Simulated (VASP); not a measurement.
The system is BeZnSe2.

```
CELL_PARAMETERS angstrom
0.00000 2.70821 -2.70821
-2.70821 2.70821 0.00000
2.70821 5.41641 2.70821
ATOMIC_POSITIONS crystal
Be 0.00000 0.00000 0.00000
Zn 0.50000 0.50000 0.50000
Se 0.87500 0.87500 0.37500
Se 0.37500 0.37500 0.87500
```

The cell comes from a database or a generator and needn't be the stable form of this composition.

```yaml
Program: VASP 6.6.1
Task: relaxation of cell and atoms
Functional: PBEsol
Potentials_or_basis: VASP PAW PBE potentials, recommended
Cutoff: 200 eV
k_mesh: 8 × 8 × 8
Occupations: gaussian, width 0.02 eV
Spin: no spin polarisation
```

At the start: pressure -17.2 GPa; volume 19.86 Å³/atom.

Question: How do energy, volume and symmetry change on relaxing?

Answer: After 11 steps the energy has fallen by 180.5 meV/atom and the volume is 17.57 Å³/atom (-11.6 %); space group R3m (No. 160).

Step by step:
```tsv
step	energy change (eV)	largest force (eV/Å)	pressure (GPa)	volume (Å³)
1	0.0000	1.4469	-17.19	79.45
2	0.9576	2.2556	43.50	57.38
3	-0.5284	1.7660	0.53	70.85
4	-0.5301	1.7831	1.73	70.35
5	-0.6953	0.5141	1.21	70.03
6	-0.7046	0.4573	1.22	69.94
7	-0.7133	0.2120	-1.89	71.18
8	-0.7143	0.2711	-1.14	70.87
9	-0.7217	0.0801	-0.13	70.36
10	-0.7218	0.0829	0.00	70.29
11	-0.7220	0.0170	0.01	70.27
```

Final structure:
```xyz
4
Lattice="0.0000 2.5938 -2.5938 -2.5938 2.5938 0.0000 2.6169 5.2108 2.6169" Properties=species:S:1:pos:R:3 pbc="T T T"
Be    2.6059    5.1997    2.6059
Zn    0.0372    5.2249    0.0372
Se   -1.3712    6.4103   -1.3712
Se    1.3854    6.5730    1.3854
```

Caveat: the PAW data sets were made with another functional, which shifts forces and pressure a little.

Time and hardware: the PBEsol cell relaxation behind this (4 atoms in its input) needed 2.1 min on one MPI rank of Intel Xeon 6975P-C (Granite Rapids). Command: `mpirun -np 1 vasp_std > vasp.out`. The host was shared with other jobs.

Refining the calculation:

There is a fault in the input of the VASP run above. ENCUT = 200 eV lies below the default cutoff (ENMAX) of the Zn potential. An incomplete basis shows most in the stress, where it acts as a false pressure (Pulay stress), and so also in a relaxed cell. The usual choice for stresses is about 1.3 times the largest ENMAX.

So the calculation was run again with this line in the INCAR, all else as before:

```
ENCUT = 360
```

|  | first run | second run |
| --- | --- | --- |
| relaxed volume per atom (Å³) | 17.57 | 19.63 |
| relaxed length of the first cell vector (Å) | 3.668 | 3.810 |
| relaxed length of the third cell vector (Å) | 6.391 | 6.622 |
| gap on the k mesh (eV) | 1.97 | 2.23 |

With the change the relaxed volume per atom grows by 2.06 Å³ (12 %) and the gap rises by 0.26 eV. As far as this setting goes, the second run's values are the better ones. The other settings and the input cell are as before, and weren't tested.

Both runs used VASP 6.6.1, the later one in a build with local bug fixes that don't change this comparison. The second took 157 s on one core of an Intel Xeon 6975P-C, on a shared host.
